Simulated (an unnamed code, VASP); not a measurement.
# Mo2C: VASP beside the unnamed code, part 2 of 2

One calculation is typed for both programs; each brings its own data sets. How far apart do they land? The cell is taken from a series of runs on this material, whose earlier steps may have relaxed, scaled, displaced or heated it; both programs get it as it stands.

VASP 6.6.1 and the unnamed code.

So far: Set-up; the unnamed code: zone-centre phonons, PBEsol.

## 3. VASP: zone-centre phonons, PBEsol

Level of this step: PBEsol; plane waves and PAW (C, Mo_sv) (VASP).

The same cell, functional, mesh and smearing now go to VASP, with its own data sets.

Lines of VASP's logs that name or quote its potential files are left out.

Input file INCAR:

```
SYSTEM = Mo2C
PREC = Accurate
ENCUT = 600
EDIFF = 1E-08
NELM = 120
ISMEAR = 1
SIGMA = 0.2
LREAL = .FALSE.
ALGO = Normal
GGA = PS
NBANDS = 22
LASPH = .TRUE.
LORBIT = 11
LWAVE = .FALSE.
LCHARG = .FALSE.
ISIF = 2
LDIPOL = .TRUE.
IDIPOL = 3
DIPOL = 0.5 0.5 0.35
LVHAR = .TRUE.
IBRION = 8
GGA_COMPAT = .FALSE.
NELMDL = -8
KPAR = 2
```

Input file POSCAR:

```
Mo2C
1.0
    2.9598989270      0.0000000000      0.0000000000
   -1.4799494635      2.6146146167      0.0000000000
    0.0000000000      0.0000000000     28.6000000000
C Mo
1 2
Direct
    0.0000000000      0.0000000000      0.3496503497
    0.3335417739      0.6670835479      0.3895774296
    0.6664582261      0.3329164521      0.3097232697
```

Input file KPOINTS:

```
Automatic mesh
0
Gamma
18 18 1
0 0 0
```

PAW data sets: C and Mo_sv (PBE family, release 64).

Run with:

```bash
> mpirun -np 2 vasp_std
```

Numbers of over 12 decimals in the logs are rounded to 6 here.

Log:

```text
[banner, memory and clock lines left out]
running    2 mpi-ranks, on    1 nodes
 distrk:  each k-point on    1 cores,    2 groups
 distr:  one band on    1 cores,    1 groups

 POSCAR found type information on POSCAR C Mo
 POSCAR found :  2 types and       3 ions
|                                                                             |
|               ----> ADVICE to this user running VASP <----                  |
|                                                                             |
|     You enforced a specific xc type in the INCAR file but a different       |
|     [... a line on the potential file left out ...]
|     I HOPE YOU KNOW WHAT YOU ARE DOING!                                     |
|                                                                             |

 LDA part: xc-table for (Slater+PW92), standard interpolation
 POSCAR, INCAR and KPOINTS ok, starting setup
 FFT: planning ... GRIDC
 FFT: planning ... GRID_SOFT
 FFT: planning ... GRID
 WAVECAR not read
 entering main loop
       N       E                     dE             d eps       ncg     rms          rms(c)
DAV:   1     0.281787073545E+03    0.28179E+03   -0.19152E+04  5436   0.130E+03
DAV:   2    -0.195795177259E+02   -0.30137E+03   -0.29093E+03  5266   0.333E+02
DAV:   3    -0.353639884400E+02   -0.15784E+02   -0.15004E+02  4984   0.680E+01
DAV:   4    -0.359260194900E+02   -0.56203E+00   -0.54848E+00  5168   0.116E+01
DAV:   5    -0.359420552410E+02   -0.16036E-01   -0.16013E-01  5026   0.169E+00
DAV:   6    -0.359427889939E+02   -0.73375E-03   -0.73364E-03  5450   0.300E-01
DAV:   7    -0.359427973792E+02   -0.83853E-05   -0.83848E-05  5104   0.321E-02
DAV:   8    -0.359427975391E+02   -0.15989E-06   -0.15993E-06  5472   0.423E-03    0.375E+01
DAV:   9    -0.308637089502E+02    0.50791E+01   -0.27480E+01  4358   0.340E+01    0.694E+00
DAV:  10    -0.306904572531E+02    0.17325E+00   -0.12055E+00  4658   0.824E+00    0.476E+00
DAV:  11    -0.306439868951E+02    0.46470E-01   -0.18939E-01  4910   0.245E+00    0.454E-01
DAV:  12    -0.306403344320E+02    0.36525E-02   -0.16543E-02  4816   0.682E-01    0.205E-01
DAV:  13    -0.306401332833E+02    0.20115E-03   -0.19452E-03  4988   0.337E-01    0.840E-02
DAV:  14    -0.306404161760E+02   -0.28289E-03   -0.18784E-04  5254   0.629E-02    0.443E-02
[...]
DAV:  21    -0.306418161306E+02   -0.62427E-05   -0.73423E-08  4604   0.939E-04    0.629E-04
DAV:  22    -0.306418359128E+02   -0.19782E-04   -0.90162E-07  3918   0.167E-03    0.437E-04
DAV:  23    -0.306418421260E+02   -0.62132E-05   -0.25484E-07  4062   0.115E-03    0.416E-04
DAV:  24    -0.306418442181E+02   -0.20920E-05   -0.60781E-08  3964   0.655E-04    0.667E-05
DAV:  25    -0.306418447689E+02   -0.55088E-06   -0.11904E-08  3454   0.233E-04    0.275E-05
DAV:  26    -0.306418449114E+02   -0.14246E-06   -0.25045E-09  3186   0.120E-04    0.168E-05
DAV:  27    -0.306418449394E+02   -0.28032E-07   -0.24986E-10  3066   0.716E-05    0.101E-05
DAV:  28    -0.306418449421E+02   -0.26689E-08    0.32898E-10  2998   0.413E-05
   1 F= -.30641845E+02 E0= -.30641371E+02  d E =-.142184E-02
 Linear response reoptimize wavefunctions to high precision
DAV:   1    -0.306418449413E+02    0.76398E-09    0.38769E-10  2962   0.262E-05
DAV:   2    -0.306418449414E+02   -0.65484E-10    0.44569E-10  3004   0.927E-06
 Linear response DOF=           6
 Linear response progress:
  Degree of freedom:   1/  6
       N       E                     dE             d eps       ncg     rms          rms(c)
RMM:   1    -0.127086604143E+00   -0.12709E+00    0.14198E-02  8687   0.187E+00
RMM:   2    -0.116357635813E+00    0.10729E-01   -0.12610E-02  6176   0.465E-01    0.308E-01
RMM:   3    -0.116727986738E+00   -0.37035E-03   -0.17297E-03  6231   0.189E-01    0.166E-01
RMM:   4    -0.117633944730E+00   -0.90596E-03   -0.81175E-04  6341   0.137E-01    0.197E-02
RMM:   5    -0.117508184630E+00    0.12576E-03   -0.47867E-05  6605   0.377E-02    0.454E-03
RMM:   6    -0.117503941187E+00    0.42434E-05   -0.53581E-06  7420   0.918E-03    0.185E-03
RMM:   7    -0.117498352812E+00    0.55884E-05   -0.35770E-07  6425   0.241E-03    0.378E-04
RMM:   8    -0.117503291185E+00   -0.49384E-05   -0.54919E-08  7226   0.943E-04    0.156E-04
RMM:   9    -0.117503689224E+00   -0.39804E-06   -0.48154E-09  7245   0.288E-04    0.220E-05
[...]
RMM:   5    -0.140899957321E+00   -0.13591E-03   -0.12738E-03  6145   0.181E-01    0.335E-01
RMM:   6    -0.138505599242E+00    0.23944E-02   -0.14367E-03  6039   0.178E-01    0.950E-03
RMM:   7    -0.138499748580E+00    0.58507E-05   -0.10816E-04  7041   0.400E-02    0.813E-03
RMM:   8    -0.138491926770E+00    0.78218E-05   -0.45465E-06  6516   0.834E-03    0.391E-03
RMM:   9    -0.138497871002E+00   -0.59442E-05   -0.12931E-06  6077   0.515E-03    0.119E-03
RMM:  10    -0.138510584377E+00   -0.12713E-04   -0.56255E-07  6522   0.214E-03    0.115E-03
RMM:  11    -0.138519752156E+00   -0.91678E-05   -0.54513E-07  6303   0.175E-03    0.358E-04
RMM:  12    -0.138518161628E+00    0.15905E-05   -0.57334E-07  6516   0.925E-04    0.285E-04
RMM:  13    -0.138516367590E+00    0.17940E-05   -0.39122E-07  6679   0.817E-04    0.185E-04
RMM:  14    -0.138515264305E+00    0.11033E-05   -0.10120E-07  7336   0.285E-04    0.692E-05
[...]
RMM:   2    -0.550871192599E+00    0.20630E+00   -0.30620E-01 10428   0.393E+00    0.221E-01
RMM:   3    -0.549657511325E+00    0.12137E-02   -0.11356E-02 14486   0.623E-01    0.130E-01
RMM:   4    -0.548215612331E+00    0.14419E-02   -0.19047E-03 15524   0.230E-01    0.396E-02
RMM:   5    -0.548117095928E+00    0.98516E-04   -0.30499E-04 16616   0.770E-02    0.131E-02
RMM:   6    -0.548169936081E+00   -0.52840E-04   -0.34140E-04 15106   0.327E-02    0.130E-02
RMM:   7    -0.548242042395E+00   -0.72106E-04   -0.34223E-04 14333   0.196E-02    0.296E-03
RMM:   8    -0.548329529808E+00   -0.87487E-04   -0.22805E-04 14247   0.120E-02    0.120E-03
RMM:   9    -0.548329360175E+00    0.16963E-06   -0.13102E-04 15569   0.523E-03    0.350E-04
RMM:  10    -0.548328337641E+00    0.10225E-05   -0.85154E-05 16111   0.277E-03    0.125E-04
RMM:  11    -0.548327012539E+00    0.13251E-05   -0.54268E-05 15209   0.166E-03    0.973E-05
RMM:  12    -0.548328119759E+00   -0.11072E-05   -0.34958E-05 15266   0.108E-03    0.593E-05
RMM:  13    -0.548329575323E+00   -0.14556E-05   -0.22432E-05 15268   0.723E-04    0.262E-05
RMM:  14    -0.548330352619E+00   -0.77730E-06   -0.14065E-05 16051   0.466E-04    0.968E-06
[...]
RMM:  23    -0.548330944779E+00   -0.13034E-06   -0.33805E-07 18826   0.280E-05    0.630E-06
RMM:  24    -0.548331062441E+00   -0.11766E-06   -0.20394E-07 19225   0.245E-05    0.977E-07
RMM:  25    -0.548331138179E+00   -0.75738E-07   -0.11810E-07 17949   0.190E-05    0.507E-06
RMM:  26    -0.548331166413E+00   -0.28234E-07   -0.67538E-08 16099   0.142E-05    0.677E-06
RMM:  27    -0.548331103098E+00    0.63315E-07   -0.42193E-08 14907   0.143E-05    0.369E-06
RMM:  28    -0.548331071053E+00    0.32046E-07   -0.42390E-08 15296   0.122E-05    0.178E-06
RMM:  29    -0.548331052934E+00    0.18118E-07   -0.37468E-08 15459   0.108E-05    0.536E-07
RMM:  30    -0.548331046605E+00    0.63298E-08   -0.28917E-08 11854   0.960E-06    0.960E-08
 first order change of Fermi-energy  -0.12986E-02
 force on displaced ion       2 direction 1 :  -9.858   0.022  -0.000
 Linear response progress:
  Degree of freedom:   5/  6
       N       E                     dE             d eps       ncg     rms          rms(c)
RMM:   1    -0.760825693296E+00   -0.76083E+00    0.37367E+00  4098   0.208E+01
RMM:   2    -0.553554653142E+00    0.20727E+00   -0.30803E-01  5832   0.399E+00    0.218E-01
RMM:   3    -0.552500916685E+00    0.10537E-02   -0.11109E-02  8031   0.615E-01    0.128E-01
[... 14 lines left out ...]
RMM:  18    -0.551260535546E+00   -0.55634E-08   -0.17797E-07  8737   0.517E-05    0.749E-07
RMM:  19    -0.551260565951E+00   -0.30405E-07   -0.13646E-07  8348   0.375E-05    0.510E-07
RMM:  20    -0.551260572371E+00   -0.64199E-08   -0.87561E-08  8072   0.274E-05    0.231E-07
 first order change of Fermi-energy   0.26602E-01
 force on displaced ion       2 direction 2 :  -0.000  -8.547   0.030
 Linear response progress:
  Degree of freedom:   6/  6
       N       E                     dE             d eps       ncg     rms          rms(c)
RMM:   1    -0.106014930995E+01   -0.10601E+01    0.37785E+00  4933   0.206E+01
RMM:   2    -0.880793825128E+00    0.17936E+00   -0.31972E-01  6014   0.408E+00    0.153E+00
RMM:   3    -0.184084363643E+01   -0.96005E+00   -0.10658E+00  7562   0.417E+00    0.589E+00
[... 3 lines left out ...]
RMM:   7    -0.749964806786E+00   -0.23936E-03   -0.17358E-03  9042   0.159E-01    0.226E-02
RMM:   8    -0.749993963866E+00   -0.29157E-04   -0.33438E-04  7973   0.717E-02    0.113E-02
RMM:   9    -0.750051844427E+00   -0.57881E-04   -0.42698E-05  8811   0.333E-02    0.679E-03
RMM:  10    -0.750122789479E+00   -0.70945E-04    0.61811E-05  7837   0.180E-02    0.493E-03
RMM:  11    -0.750192838685E+00   -0.70049E-04    0.25622E-05  8192   0.110E-02    0.180E-03
RMM:  12    -0.750210317735E+00   -0.17479E-04    0.20523E-05  7754   0.711E-03    0.139E-03
RMM:  13    -0.750214038103E+00   -0.37204E-05    0.15340E-05  7584   0.455E-03    0.695E-04
RMM:  14    -0.750203347528E+00    0.10691E-04    0.83465E-06  8280   0.317E-03    0.892E-04
[...]
RMM:  20    -0.750166939550E+00   -0.10487E-05    0.44021E-07  7929   0.150E-04    0.229E-05
RMM:  21    -0.750167587837E+00   -0.64829E-06    0.37184E-07  7853   0.982E-05    0.183E-05
RMM:  22    -0.750168905256E+00   -0.13174E-05    0.18247E-07  7981   0.916E-05    0.159E-05
RMM:  23    -0.750169549528E+00   -0.64427E-06    0.11086E-07  8086   0.490E-05    0.895E-06
RMM:  24    -0.750169960153E+00   -0.41063E-06    0.60658E-08  7669   0.289E-05    0.336E-06
RMM:  25    -0.750170009808E+00   -0.49654E-07    0.33344E-08  7701   0.220E-05    0.908E-07
RMM:  26    -0.750170030426E+00   -0.20618E-07    0.24411E-08  7348   0.153E-05    0.880E-07
RMM:  27    -0.750170032069E+00   -0.16438E-08    0.17061E-08  7104   0.112E-05    0.676E-07
 first order change of Fermi-energy  -0.83842E+00
 force on displaced ion       2 direction 3 :  -0.000   0.088 -46.478
 Linear response finished
```

OUTCAR, selected parts (step 3):

```text
ion  position               nearest neighbor table
   1  0.000  0.000  0.350-   2 2.06   2 2.06   3 2.06   3 2.06   2 2.08   3 2.08
   2  0.334  0.667  0.390-   1 2.06   1 2.06   1 2.08   3 2.86   3 2.86   3 2.87
   3  0.666  0.333  0.310-   1 2.06   1 2.06   1 2.08   2 2.86   2 2.86   2 2.87

  LATTYP: Found a base centered orthorhombic cell.
 ALAT       =     2.9598989270
 B/A-ratio  =     1.7666918237
 C/A-ratio  =     9.6624921004

 Subroutine GETGRP returns: Found  4 space group operations
 (whereof  2 operations were pure point group operations)

The static configuration has the point symmetry C_1h.
 The point group associated with its full space group is C_2h.

 Found     91 irreducible k-points:

   k-points           NKPTS =     91   k-points in BZ     NKDIM =     91   number of bands    NBANDS=     22

   dimension x,y,z NGX =    24 NGY =   24 NGZ =  240
   dimension x,y,z NGXF=    48 NGYF=   48 NGZF=  480

   ENCUT  =  600.0 eV  44.10 Ry    6.64 a.u.   5.91  6.00 57.12*2*pi/ulx,y,z

   NELECT =      32.0000    total number of electrons

 k-points in reciprocal lattice and weights: Automatic mesh
   0.00000000  0.00000000  0.00000000       0.003
   0.05555556 -0.00000000  0.00000000       0.012
   0.11111111 -0.00000000  0.00000000       0.012
   0.16666667 -0.00000000  0.00000000       0.012
   0.22222222 -0.00000000  0.00000000       0.012
   0.27777778 -0.00000000  0.00000000       0.012
   0.33333333 -0.00000000  0.00000000       0.012
   0.38888889 -0.00000000  0.00000000       0.012
   0.44444444 -0.00000000  0.00000000       0.012
[...]
0.11111111  0.44444444  0.00000000       0.006
   0.00000000  0.50000000  0.00000000       0.003

 dipolmoment           0.000000      0.000000      0.000000 electrons x Angstroem

 average (electrostatic) potential at core
       1 -57.7980       2 -83.7645       3 -83.7645

  Total        0.3136231     -1.1788390      0.0377035      0.0000000      0.0025753      0.0000000
  in kB        2.2702205     -8.5332505      0.2729241      0.0000000      0.0186420      0.0000000
  external PRESSURE =      -1.9967020 kB  Pullay stress =       0.0000000 kB

  energy-cutoff  :      600.00
  volume of cell :      221.34
      direct lattice vectors                 reciprocal lattice vectors
     2.959898927  0.000000000  0.000000000     0.337849374  0.191232772  0.000000000
    -1.479949463  2.614614617  0.000000000     0.000000000  0.382465543  0.000000000
     0.000000000  0.000000000 28.600000000     0.000000000  0.000000000  0.034965035

 POSITION                                       TOTAL-FORCE (eV/Angst)
 -----------------------------------------------------------------------------------
      0.00000      0.00000     10.00000         0.000000      0.000000      0.000000
     -0.00000      1.74417     11.14191         0.000000      0.001226      0.036310
      1.47995      0.87045      8.85809         0.000000     -0.001226     -0.036310
 -----------------------------------------------------------------------------------
    total drift:                               -0.000000      0.000001      0.000016

 Eigenvectors and eigenvalues of the dynamical matrix
 ----------------------------------------------------

   1 f  =   21.727371 THz   136.517097 2PiTHz  724.747079 cm-1    89.857145 meV
             X         Y         Z           dx          dy          dz
      0.000000  0.000000 10.000000     0.000000   -0.128027    0.608845
     -0.000000  1.744166 11.141914    -0.000000    0.022615   -0.553125
      1.479949  0.870448  8.858086    -0.000000    0.022615   -0.553125

   2 f  =   19.927906 THz   125.210726 2PiTHz  664.723393 cm-1    82.415160 meV
             X         Y         Z           dx          dy          dz
      0.000000  0.000000 10.000000     0.970071   -0.000000   -0.000000
     -0.000000  1.744166 11.141914    -0.171702    0.000000    0.000000
      1.479949  0.870448  8.858086    -0.171702    0.000000    0.000000

   3 f  =   18.826713 THz   118.291728 2PiTHz  627.991554 cm-1    77.860994 meV
             X         Y         Z           dx          dy          dz
      0.000000  0.000000 10.000000     0.000000    0.961505    0.066871
     -0.000000  1.744166 11.141914    -0.000000   -0.169966   -0.081421
      1.479949  0.870448  8.858086     0.000000   -0.169966   -0.081421

   4 f  =    7.227789 THz    45.413540 2PiTHz  241.093101 cm-1    29.891721 meV
             X         Y         Z           dx          dy          dz
      0.000000  0.000000 10.000000     0.000000   -0.000000    0.000000
     -0.000000  1.744166 11.141914    -0.000000   -0.022309   -0.706755
      1.479949  0.870448  8.858086     0.000000    0.022309    0.706755

   5 f  =    5.177643 THz    32.532092 2PiTHz  172.707591 cm-1    21.413003 meV
             X         Y         Z           dx          dy          dz
      0.000000  0.000000 10.000000     0.000000    0.000000    0.000000
     -0.000000  1.744166 11.141914     0.707107   -0.000000    0.000000
      1.479949  0.870448  8.858086    -0.707107    0.000000    0.000000

   6 f  =    4.749958 THz    29.844869 2PiTHz  158.441557 cm-1    19.644241 meV
             X         Y         Z           dx          dy          dz
      0.000000  0.000000 10.000000    -0.000000   -0.000000   -0.000000
     -0.000000  1.744166 11.141914    -0.000000   -0.706755    0.022309
      1.479949  0.870448  8.858086     0.000000    0.706755   -0.022309

   7 f/i=    0.002295 THz     0.014423 2PiTHz    0.076567 cm-1     0.009493 meV
             X         Y         Z           dx          dy          dz
      0.000000  0.000000 10.000000     0.242823   -0.000000    0.000000
     -0.000000  1.744166 11.141914     0.685943   -0.000000    0.000000
      1.479949  0.870448  8.858086     0.685943   -0.000000    0.000000

   8 f/i=    0.003647 THz     0.022916 2PiTHz    0.121655 cm-1     0.015083 meV
             X         Y         Z           dx          dy          dz
      0.000000  0.000000 10.000000    -0.000000   -0.242524    0.000009
     -0.000000  1.744166 11.141914    -0.000000   -0.685996    0.000025
      1.479949  0.870448  8.858086    -0.000000   -0.685996    0.000025

   9 f/i=   17.050395 THz   107.130793 2PiTHz  568.739965 cm-1    70.514737 meV
             X         Y         Z           dx          dy          dz
      0.000000  0.000000 10.000000    -0.000000   -0.017273   -0.790466
     -0.000000  1.744166 11.141914    -0.000000    0.003032   -0.432924
      1.479949  0.870448  8.858086    -0.000000    0.003032   -0.432924

 ELASTIC MODULI CONTR FROM IONIC RELAXATION (kBar)
 Direction    XX          YY          ZZ          XY          YZ          ZX
 --------------------------------------------------------------------------------
 XX        -299.0818   -305.4925   -318.4526     -0.0000     -3.0652     -0.0000
 YY        -305.4925   -319.2669   -324.0609     -0.0000     23.2629     -0.0000
 ZZ        -318.4526   -324.0609   -339.2832     -0.0000     -7.7110     -0.0000
 XY          -0.0000     -0.0000     -0.0000     -1.2571      0.0000    -14.9327
 YZ          -3.0652     23.2629     -7.7110      0.0000    -96.4335      0.0000
 ZX          -0.0000     -0.0000     -0.0000    -14.9327      0.0000   -177.3738
 --------------------------------------------------------------------------------

 vacuum level on the upper side and lower side of the slab         2.920         2.920
```

Energies printed during the response cycles are not total energies of the cell. The PAW data sets were made with PBE, which is usual practice but a small mismatch for other functionals.

## 4. Differences

Known differences besides the potentials themselves: the unnamed code cuts the interaction across the vacuum, VASP repeats the sheet with a dipole correction (LDIPOL); the cutoff is 420 eV in the unnamed code and 600 eV in VASP; the unnamed code makes its cores anew for this functional, VASP keeps those of its PBE data sets. Total energies have different zeros and are not compared.

The two programs side by side:

```csv
quantity,unnamed code,VASP,difference
frequency 1 of the sorted lists (cm⁻¹),0.0,-568.7,+568.7
```

That frequency is where the two lists differ most. Here are all the zone-centre modes by rising frequency (cm⁻¹; imaginary ones negative). Three are rigid translations and should lie at zero:

```csv
program,modes
unnamed code,"0.0, 0.0, 0.0, 158.4, 171.9, 240.1, 620.9, 663.5, 664.0"
VASP,"-568.7, -0.1, -0.1, 158.4, 172.7, 241.1, 628.0, 664.7, 724.7"
```

Not compared: the zone-centre modes one by one (VASP has an acoustic mode far from zero). Where the cell holds vacuum, a pressure given here is an average over it and none of the material.

## 5. Results

| Quantity | Value |
| --- | --- |
| difference in frequency 1 of the sorted lists (zone-centre phonons, PBEsol) | 569 cm⁻¹ |

**Reading.** The difference in frequency 1 of the sorted lists is 569 cm⁻¹ (zone-centre phonons, PBEsol). What causes the difference of the zone-centre phonons, PBEsol pair stays open here. Such differences can come from data sets, numerical settings and the points named under the comparisons, not from the functional's error against experiment.

## Going back: the dipole correction in a response run

The input of VASP's phonon run in step 3 combines linear response (IBRION = 8) with the dipole correction (LDIPOL). VASP doesn't warn of that, but in this version the combination can spoil the modes that move atoms along the normal. The modes show it: a free slab can be moved in any direction at no cost, so three of them must be zero, yet only two lie within 10 cm⁻¹ of zero.

The rerun leaves the dipole correction out. Changes to INCAR:

```diff
-LDIPOL = .TRUE.
-IDIPOL = 3
-DIPOL = 0.5 0.5 0.35
-LVHAR = .TRUE.
-KPAR = 2
+KPAR = 16
```

KPAR shares the k points among the ranks. The runs side by side:

| run | LDIPOL |
| --- | --- |
| first run | on |
| rerun | off |
| finite displacements | on |

The modes in cm⁻¹, with imaginary ones negative and each column sorted, so that a row need not be the same vibration throughout:

| no. | first run | rerun | finite displacements | unnamed code, unchanged |
| --- | --- | --- | --- | --- |
| 1 | -568.7 | -0.2 | -0.1 | 0.0 |
| 2 | -0.1 | -0.1 | 0.0 | 0.0 |
| 3 | -0.1 | -0.1 | 0.0 | 0.0 |
| 4 | 158.4 | 158.4 | 158.5 | 158.4 |
| 5 | 172.7 | 172.7 | 172.3 | 171.9 |
| 6 | 241.1 | 241.5 | 241.4 | 240.1 |
| 7 | 628.0 | 621.3 | 621.3 | 620.9 |
| 8 | 664.7 | 664.0 | 664.1 | 663.5 |
| 9 | 724.7 | 664.7 | 664.5 | 664.0 |

Finite displacements (IBRION = 6) are an independent check, and do work with the dipole correction. Row by row, the rerun and that check differ by at most 0.5 cm⁻¹. The first run was on 2 MPI ranks of Intel Xeon at 2.80GHz (Skylake/Cascade Lake), shared host. The new runs used another build of VASP 6.6.1, on 16 MPI ranks of AMD EPYC (Zen 4) in a virtual machine, shared host.

Row by row, the first run and the rerun differ most at no. 1 (-568.7 against -0.2 cm⁻¹) and no. 9 (724.7 against 664.7 cm⁻¹). Row by row, the rerun and the unnamed code differ by at most 1.4 cm⁻¹. The new values replace the first ones. The other numbers above are still those of the first settings.

[Lines on the potential files, build, host, timing and source positions are cut from VASP's logs without a mark.]

[Logs are printed without paths, hosts, clocks, repeated set-up lines and the standing remarks that a program may print on its own settings, such as how far it seeks lower states.]

[Hosts, paths, dates, database ids (printed as entryN), source tags and the programs' standing remarks are cut or masked in the printed files.]

[VASP runs that did not converge can be left out without a line of their own.]
